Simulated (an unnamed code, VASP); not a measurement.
# TiO2 in two plane-wave programs

Wanted: the spread between two codes on one cell, functional and k mesh. The cell is taken from a series of runs on this material, whose earlier steps may have relaxed, scaled, displaced or heated it; both programs get it as it stands.

Calculated with the unnamed code; plane waves, with VASP 6.6.1 beside it; LDA.

### 1. The structure

It takes space group P3_121 (No. 152, trigonal). The conventional cell has a = 5.397 Å, b = 5.397 Å, c = 6.256 Å, α = 90.00°, β = 90.00°, γ = 120.00°. Nearest to Ti lie 4 O at 1.79 to 1.80 Å. O has 2 Ti at 1.79 to 1.80 Å nearest. Farther neighbours and most contacts between anions are not listed.

Structure file:

```cif
data_structure
_symmetry_space_group_name_H-M 'P 1'
_symmetry_Int_Tables_number 1
_cell_length_a 5.3968
_cell_length_b 5.3968
_cell_length_c 6.2557
_cell_angle_alpha 90.000
_cell_angle_beta 90.000
_cell_angle_gamma 120.000
_cell_volume 157.79
loop_
_atom_site_label
_atom_site_type_symbol
_atom_site_fract_x
_atom_site_fract_y
_atom_site_fract_z
_atom_site_occupancy
Ti1 Ti 0.46800 0.00000 0.33333 1
Ti2 Ti 0.00000 0.46800 0.66667 1
Ti3 Ti 0.53200 0.53200 0.00000 1
O4 O 0.41690 0.27137 0.21097 1
O5 O 0.72863 0.14553 0.54430 1
O6 O 0.85447 0.58310 0.87764 1
O7 O 0.27137 0.41690 0.78903 1
O8 O 0.14553 0.72863 0.45570 1
O9 O 0.58310 0.85447 0.12236 1
```

### 2. VASP: G0W0 gap, LDA

Quasiparticle shifts depend on high empty states and on the cores, so they are the hardest test of two PAW sets.

Lines of VASP's logs that name or quote its potential files are left out.

The run reads the wave functions of an earlier VASP run, which isn't shown here.

File INCAR:

```
SYSTEM = TiO2
PREC = Accurate
ENCUT = 440
ISMEAR = 0
SIGMA = 0.01
LREAL = .FALSE.
GGA = CA
NBANDS = 608
LASPH = .TRUE.
ALGO = EVGW0
NELMGW = 1
ENCUTGW = 140
NOMEGA = 64
PRECFOCK = Fast
NBANDSGW = 48
LWAVE = .FALSE.
LCHARG = .FALSE.
```

File POSCAR:

```
TiO2
1.0
    5.3968200000      0.0000000000      0.0000000000
   -2.6984100000      4.6737832196      0.0000000000
    0.0000000000      0.0000000000      6.2556600000
Ti O
3 6
Direct
    0.4679972484      0.0000000000      0.3333333333
    0.0000000000      0.4679972484      0.6666666667
    0.5320027516      0.5320027516      0.0000000000
    0.4169008450      0.2713664405      0.2109703974
    0.7286335595      0.1455344045      0.5443037307
    0.8544655955      0.5830991550      0.8776370640
    0.2713664405      0.4169008450      0.7890296026
    0.1455344045      0.7286335595      0.4556962693
    0.5830991550      0.8544655955      0.1223629360
```

File KPOINTS:

```
Automatic mesh
0
Gamma
6 6 2
0 0 0
```

PAW data sets: Ti_sv_GW and O_GW (LDA family, release 64).

The run is started by

```console
$ mpirun -np 16 vasp_std
```

Numbers of over 12 decimals in the logs are rounded to 6 here.

Output:

```text
[banner, memory and clock lines left out]
running   16 mpi-ranks, on    1 nodes
 distrk:  each k-point on   16 cores,    1 groups
 distr:  one band on    1 cores,   16 groups

 POSCAR found type information on POSCAR TiO
 POSCAR found :  2 types and       9 ions
|                                                                             |
|           W    W    AA    RRRRR   N    N  II  N    N   GGGG   !!!           |
|           W    W   A  A   R    R  NN   N  II  NN   N  G    G  !!!           |
|           W    W  A    A  R    R  N N  N  II  N N  N  G       !!!           |
|           W WW W  AAAAAA  RRRRR   N  N N  II  N  N N  G  GGG   !            |
|           WW  WW  A    A  R   R   N   NN  II  N   NN  G    G                |
|           W    W  A    A  R    R  N    N  II  N    N   GGGG   !!!           |
|                                                                             |
|     For optimal performance we recommend to set                             |
|       NCORE = 2 up to number-of-cores-per-socket                            |
|     NCORE specifies how many cores store one orbital (NPAR=cpu/NCORE).      |
|     This setting can greatly improve the performance of VASP for DFT.       |
|     The default, NCORE=1 might be grossly inefficient on modern             |
|     multi-core architectures or massively parallel machines. Do your [...]  |
|     Unfortunately you need to use the default for GW and RPA                |
|     calculations (for HF NCORE is supported but not extensively tested      |
|     yet).                                                                   |
|                                                                             |

|                                                                             |
|           W    W    AA    RRRRR   N    N  II  N    N   GGGG   !!!           |
|           W    W   A  A   R    R  NN   N  II  NN   N  G    G  !!!           |
|           W    W  A    A  R    R  N N  N  II  N N  N  G       !!!           |
|           W WW W  AAAAAA  RRRRR   N  N N  II  N  N N  G  GGG   !            |
|           WW  WW  A    A  R   R   N   NN  II  N   NN  G    G                |
|           W    W  A    A  R    R  N    N  II  N    N   GGGG   !!!           |
|                                                                             |
|     The default for ENCUTGWSOFT is different in this version of VASP.       |
|     please manually set ENCUTGWSOFT =140 in the INCAR file.                 |
|                                                                             |

 LDA part: xc-table for (Slater(with rela. corr.)+CA(PZ))
 , standard interpolation
 found WAVECAR, reading the header
 POSCAR, INCAR and KPOINTS ok, starting setup
 FFT: planning ... GRIDC
 FFT: planning ... GRID_SOFT
 FFT: planning ... GRID
 reading WAVECAR
 the WAVECAR file was read successfully
 initial charge from wavefunction

 The Fermi energy was updated, please check that it is located mid-gap
 values below the HOMO (VB) or above the LUMO (CB) will cause erroneous energies
 E-fermi :   0.6404

 calculate exact exchange contribution
 the WAVEDER file was read successfully
energies w=
    0.000    0.000    1.337    0.000    2.672    0.000    4.002    0.000
    5.323    0.000    6.635    0.000    7.934    0.000    9.220    0.000
   10.492    0.000   11.748    0.000   12.987    0.000   14.211    0.000
   15.418    0.000   16.610    0.000   17.787    0.000   18.950    0.000
   20.101    0.000   21.240    0.000   22.370    0.000   23.492    0.000
   24.607    0.000   25.718    0.000   26.827    0.000   27.936    0.000
   29.047    0.000   30.162    0.000   31.284    0.000   32.416    0.000
   33.560    0.000   34.720    0.000   35.898    0.000   37.099    0.000
   38.325    0.000   39.581    0.000   40.871    0.000   42.200    0.000
   43.574    0.000   44.998    0.000   46.480    0.000   48.026    0.000
   49.645    0.000   51.347    0.000   53.143    0.000   55.045    0.000
   57.068    0.000   59.230    0.000   61.550    0.000   64.052    0.000
   66.764    0.000   69.719    0.000   72.959    0.000   76.533    0.000
   80.502    0.000   84.943    0.000   89.952    0.000   95.651    0.000
  102.201    0.000  109.813    0.000  118.773    0.000  129.478    0.000
  142.491    0.000  158.644    0.000  179.219    0.000  206.294    0.000
 responsefunction array rank=     624
 LDA part: xc-table for (Slater(with rela. corr.)+CA(PZ))
 , standard interpolation

 allocating   4 responsefunctions rank=   624
 shmem allocating  64 responsefunctions rank=   624
 response function shared by NCSHMEM nodes    1
 Doing            4  frequencies on each core in blocks of           64
NQ=   1    0.0000    0.0000    0.0000,
|.........|.........|.........|.........|.........|.........|.........|.........
 performed       3782000 updates of chi_q(r,r)
 total number of BLAS operations       9659.49 Gflops
NQ=   2    0.1667    0.0000    0.0000,
|.........|.........|.........|.........|.........|.........|.........|.........
 performed      10249000 updates of chi_q(r,r)
 total number of BLAS operations      27365.74 Gflops
NQ=   3    0.3333    0.0000    0.0000,
|.........|.........|.........|.........|.........|.........|.........|.........
 performed      16716000 updates of chi_q(r,r)
 total number of BLAS operations      45437.06 Gflops
NQ=   4    0.5000    0.0000    0.0000,
|.........|.........|.........|.........|.........|.........|.........|.........
 performed      21549000 updates of chi_q(r,r)
 total number of BLAS operations      59171.20 Gflops
NQ=   5    0.1667    0.1667    0.0000,
|.........|.........|.........|.........|.........|.........|.........|.........
 performed      27199000 updates of chi_q(r,r)
 total number of BLAS operations      75173.63 Gflops
NQ=   6    0.3333    0.1667    0.0000,
|.........|.........|.........|.........|.........|.........|.........|.........
 performed      34366000 updates of chi_q(r,r)
 total number of BLAS operations      95474.11 Gflops
NQ=   7    0.3333    0.3333    0.0000,
|.........|.........|.........|.........|.........|.........|.........|.........
 performed      38498000 updates of chi_q(r,r)
 total number of BLAS operations     107021.65 Gflops
NQ=   8    0.0000    0.0000    0.5000,
|.........|.........|.........|.........|.........|.........|.........|.........
 performed      42280000 updates of chi_q(r,r)
 total number of BLAS operations     118803.85 Gflops
NQ=   9    0.1667    0.0000    0.5000,
|.........|.........|.........|.........|.........|.........|.........|.........
 performed      48747000 updates of chi_q(r,r)
 total number of BLAS operations     137059.10 Gflops
NQ=  10    0.3333    0.0000    0.5000,
|.........|.........|.........|.........|.........|.........|.........|.........
 performed      55214000 updates of chi_q(r,r)
 total number of BLAS operations     155934.18 Gflops
NQ=  11    0.5000    0.0000    0.5000,
|.........|.........|.........|.........|.........|.........|.........|.........
 performed      60047000 updates of chi_q(r,r)
 total number of BLAS operations     169853.29 Gflops
NQ=  12    0.1667    0.1667    0.5000,
|.........|.........|.........|.........|.........|.........|.........|.........
 performed      65697000 updates of chi_q(r,r)
 total number of BLAS operations     185694.75 Gflops
NQ=  13    0.3333    0.1667    0.5000,
|.........|.........|.........|.........|.........|.........|.........|.........
 performed      72864000 updates of chi_q(r,r)
 total number of BLAS operations     205927.06 Gflops
NQ=  14    0.3333    0.3333    0.5000,
|.........|.........|.........|.........|.........|.........|.........|.........
 performed      76996000 updates of chi_q(r,r)
 total number of BLAS operations     217125.57 Gflops
 resolving degeneracies of screened two electron integrals

 calculate QP shifts <psi_nk| G(iteration)W_0 |psi_nk>: iteration 1
 entering main loop
```

Parts of OUTCAR (step 2):

```text
ion  position               nearest neighbor table
   1  0.468  0.000  0.333-   4 1.79   8 1.79   9 1.80   5 1.80
   2  0.000  0.468  0.667-   7 1.79   5 1.79   6 1.80   8 1.80
   3  0.532  0.532  0.000-   9 1.79   6 1.79   4 1.80   7 1.80
   4  0.417  0.271  0.211-   1 1.79   3 1.80
   5  0.729  0.146  0.544-   2 1.79   1 1.80
   6  0.854  0.583  0.878-   3 1.79   2 1.80
   7  0.271  0.417  0.789-   2 1.79   3 1.80
   8  0.146  0.729  0.456-   1 1.79   2 1.80
   9  0.583  0.854  0.122-   3 1.79   1 1.80

  LATTYP: Found a hexagonal cell.
 ALAT       =     5.3968200000
 C/A-ratio  =     1.1591381591

 Subroutine GETGRP returns: Found  6 space group operations
 (whereof  2 operations were pure point group operations)

The static configuration has the point symmetry C_2 .
 The point group associated with its full space group is D_3 .

 Found     14 irreducible k-points:

   k-points           NKPTS =     14   k-points in BZ     NKDIM =     72   number of bands    NBANDS=    608

   dimension x,y,z NGX =    40 NGY =   40 NGZ =   48
   dimension x,y,z NGXF=    80 NGYF=   80 NGZF=   96

   ENCUT  =  440.0 eV  32.34 Ry    5.69 a.u.   9.23  9.23 10.70*2*pi/ulx,y,z

   NELECT =      72.0000    total number of electrons

  energy-cutoff  :      440.00
  volume of cell :      157.79
      direct lattice vectors                 reciprocal lattice vectors
     5.396820000  0.000000000  0.000000000     0.185294303  0.106979716  0.000000000
    -2.698410000  4.673783220  0.000000000     0.000000000  0.213959431  0.000000000
     0.000000000  0.000000000  6.255660000     0.000000000  0.000000000  0.159855235

 k-points in reciprocal lattice and weights: Automatic mesh
   0.00000000  0.00000000  0.00000000       0.014
   0.16666667  0.00000000  0.00000000       0.083
   0.33333333  0.00000000  0.00000000       0.083
   0.50000000  0.00000000  0.00000000       0.042
   0.16666667  0.16666667  0.00000000       0.083
   0.33333333  0.16666667  0.00000000       0.167
   0.33333333  0.33333333  0.00000000       0.028
   0.00000000  0.00000000  0.50000000       0.014
   0.16666667  0.00000000  0.50000000       0.083
[...]
0.33333333  0.16666667  0.50000000       0.167
   0.33333333  0.33333333  0.50000000       0.028

 E-fermi :   0.6404

 QP shifts <psi_nk| G(iteration)W_0 |psi_nk>: iteration 1
 for sc-GW calculations column KS-energies equals QP-energies in previous step
 and V_xc(KS)=  KS-energies - (<T + V_ion + V_H > + <T+V_H+V_ion>^1  + <V_x>^1)
 k-point   1 :       0.0000    0.0000    0.0000
  band No.  KS-energies  QP-energies   sigma(KS)   V_xc(KS)     V^pw_x(r,r')   Z            occupation Imag(sigma)
    ...
     33      -2.0590      -2.5934     -19.2216     -18.4598     -23.1681       0.7014       2.0000       0.3082
     34      -1.4380      -1.9998     -19.8292     -19.0352     -23.9329       0.7077       2.0000       0.2826
     35      -1.4380      -1.9998     -19.8292     -19.0352     -23.9329       0.7077       2.0000       0.2826
     36      -1.3880      -1.9711     -19.7215     -18.8989     -23.8758       0.7088       2.0000       0.2834
     37       2.5471       4.4514     -17.1959     -19.8268     -11.3439       0.7238       0.0000      -0.3063
     38       3.1020       4.9424     -17.2015     -19.7709     -11.5815       0.7163       0.0000      -0.3142
     39       3.1020       4.9424     -17.2015     -19.7709     -11.5815       0.7163       0.0000      -0.3142
     40       3.5532       5.3849     -17.3765     -19.9593     -11.6064       0.7092       0.0000      -0.3418
    ...

 k-point   2 :       0.1667    0.0000    0.0000
  band No.  KS-energies  QP-energies   sigma(KS)   V_xc(KS)     V^pw_x(r,r')   Z            occupation Imag(sigma)
    ...
     33      -1.8218      -2.4032     -19.3146     -18.4927     -23.3913       0.7073       2.0000       0.2992
     34      -1.5567      -2.0866     -19.7476     -18.9960     -23.7526       0.7050       2.0000       0.2859
     35      -1.5355      -2.1042     -19.6717     -18.8666     -23.7786       0.7064       2.0000       0.2882
     36      -1.3651      -1.9262     -19.8414     -19.0518     -23.9508       0.7105       2.0000       0.2805
     37       2.6386       4.5216     -17.1277     -19.7366     -11.3295       0.7217       0.0000      -0.3066
     38       3.0373       4.8970     -17.2291     -19.8141     -11.5864       0.7194       0.0000      -0.3132
     39       3.0997       4.9521     -17.3362     -19.9227     -11.6952       0.7161       0.0000      -0.3170
     40       3.4776       5.3223     -17.3983     -19.9822     -11.7162       0.7139       0.0000      -0.3317
    ...

 k-point   3 :       0.3333    0.0000    0.0000
  band No.  KS-energies  QP-energies   sigma(KS)   V_xc(KS)     V^pw_x(r,r')   Z            occupation Imag(sigma)
    ...
     33      -1.9443      -2.4899     -19.4506     -18.6761     -23.4585       0.7045       2.0000       0.3034
     34      -1.8194      -2.3950     -19.4528     -18.6379     -23.5490       0.7064       2.0000       0.3007
     35      -1.4547      -1.9992     -19.7839     -19.0132     -23.8882       0.7066       2.0000       0.2833
     36      -1.2413      -1.7884     -20.0108     -19.2425     -24.1308       0.7121       2.0000       0.2762
     37       2.7264       4.6009     -16.9234     -19.5055     -11.2032       0.7260       0.0000      -0.3024
     38       2.8502       4.7192     -17.2207     -19.8223     -11.4997       0.7184       0.0000      -0.3136
     39       3.1187       4.9817     -17.1931     -19.7861     -11.4849       0.7185       0.0000      -0.3158
     40       3.5488       5.3831     -17.4662     -20.0466     -11.8063       0.7108       0.0000      -0.3349
    ...

 k-point   4 :       0.5000    0.0000    0.0000
  band No.  KS-energies  QP-energies   sigma(KS)   V_xc(KS)     V^pw_x(r,r')   Z            occupation Imag(sigma)
    ...
     33      -1.9791      -2.5655     -19.3731     -18.5417     -23.4944       0.7053       2.0000       0.3059
     34      -1.9729      -2.6244     -19.1637     -18.2447     -23.3990       0.7089       2.0000       0.3072
     35      -1.3683      -1.9189     -19.8944     -19.1202     -24.0433       0.7113       2.0000       0.2808
     36      -1.1720      -1.7172     -20.1067     -19.3426     -24.2547       0.7135       2.0000       0.2748
     37       2.7334       4.6067     -16.8698     -19.4498     -11.1676       0.7261       0.0000      -0.3003
     38       2.7513       4.6238     -17.0936     -19.6943     -11.3437       0.7200       0.0000      -0.3103
     39       3.1249       4.9938     -17.1205     -19.7181     -11.3727       0.7195       0.0000      -0.3155
     40       3.7368       5.5661     -17.6664     -20.2638     -11.9344       0.7043       0.0000      -0.3534
    ...

[... 4 further parts left out ...]
```

This run has no spin polarisation, so a moment on Ti, if there is one, isn't seen.

### Correction: the frequency grid was too coarse

One setting of VASP's run of step 2 needs a second look, although the log doesn't warn of it: the frequency grid. The input set NOMEGA = 64 and nothing else about the grid, which reaches 206 eV with a spacing of 1.27 eV near 10 eV. Unless CSHIFT is set, fewer frequencies also mean a wider broadening of the response, and a wide broadening shifts the quasiparticle levels.

The cure is more frequencies, with the end of the grid's dense part (OMEGAMAX) set by hand. CSHIFT is fixed as well, or the broadening would change with every grid. After a fresh ground state and empty bands, the GW step runs with these changes:

```diff
-NOMEGA = 64
+NOMEGA = 384
+MAXMEM = 1400
+OMEGAMAX = 30
+CSHIFT = 0.2
```

MAXMEM only caps each rank's memory. Started by `mpirun -np 32 vasp_std`, it gives these band edges in OUTCAR:

```text
 k-point   4 :       0.5000    0.0000    0.0000
  band No.  KS-energies  QP-energies   sigma(KS)   V_xc(KS)     V^pw_x(r,r')   Z            occupation Imag(sigma)
    ...
     36      -1.1719      -1.6831     -20.0610     -19.3420     -24.2545       0.7109       2.0000       0.0433
    ...
 k-point   8 :       0.0000    0.0000    0.5000
  band No.  KS-energies  QP-energies   sigma(KS)   V_xc(KS)     V^pw_x(r,r')   Z            occupation Imag(sigma)
    ...
     37       2.4527       4.3041     -17.1304     -19.6881     -11.1990       0.7238       0.0000      -0.0826
```

The series that tests it:

| run | NOMEGA | OMEGAMAX (eV) | CSHIFT (eV) | spacing near 10 eV (eV) | gap (eV) |
| --- | --- | --- | --- | --- | --- |
| first run | 64 | default | default | 1.27 | 6.065 |
| the same again | 64 | default | default | 1.27 | 6.065 |
| test | 192 | 30 | 0.4 | 0.30 | 6.002 |
| test | 192 | 30 | 0.2 | 0.30 | 5.990 |
| rerun | 384 | 30 | 0.2 | 0.15 | 5.987 |

Doubling the grid from 192 to 384 points moves the gap by 3 meV. Halving the broadening from 0.4 to 0.2 eV moves it by 12 meV. That leaves about 0.02 eV of doubt from the frequency integration. The first run was on 16 MPI ranks of Intel Xeon Platinum 8375C at 2.90GHz (Ice Lake), shared host. The new runs used another build of VASP 6.6.1, on 32 MPI ranks of AMD EPYC (Zen 3) in a virtual machine, shared host.

The quasiparticle gap on this mesh is 5.99 eV, not 6.06 eV: the first grid put it 0.08 eV (1 %) too high. The smallest direct gap goes from 6.08 to 6.00 eV. Any other number that rests on VASP's first quasiparticle levels is still that of the coarse grid. The reruns keep the bands, response cutoff and k mesh of the first, so they say nothing about convergence in those.

[end of part 1 of 2]

[Lines on the potential files, build, host, timing and source positions are cut from VASP's logs without a mark.]

[Logs are printed without paths, hosts, clocks, repeated set-up lines and the standing remarks that a program may print on its own settings, such as how far it seeks lower states.]

[Hosts, paths, dates, database ids (printed as entryN), source tags and the programs' standing remarks are cut or masked in the printed files.]

[VASP runs that did not converge can be left out without a line of their own.]
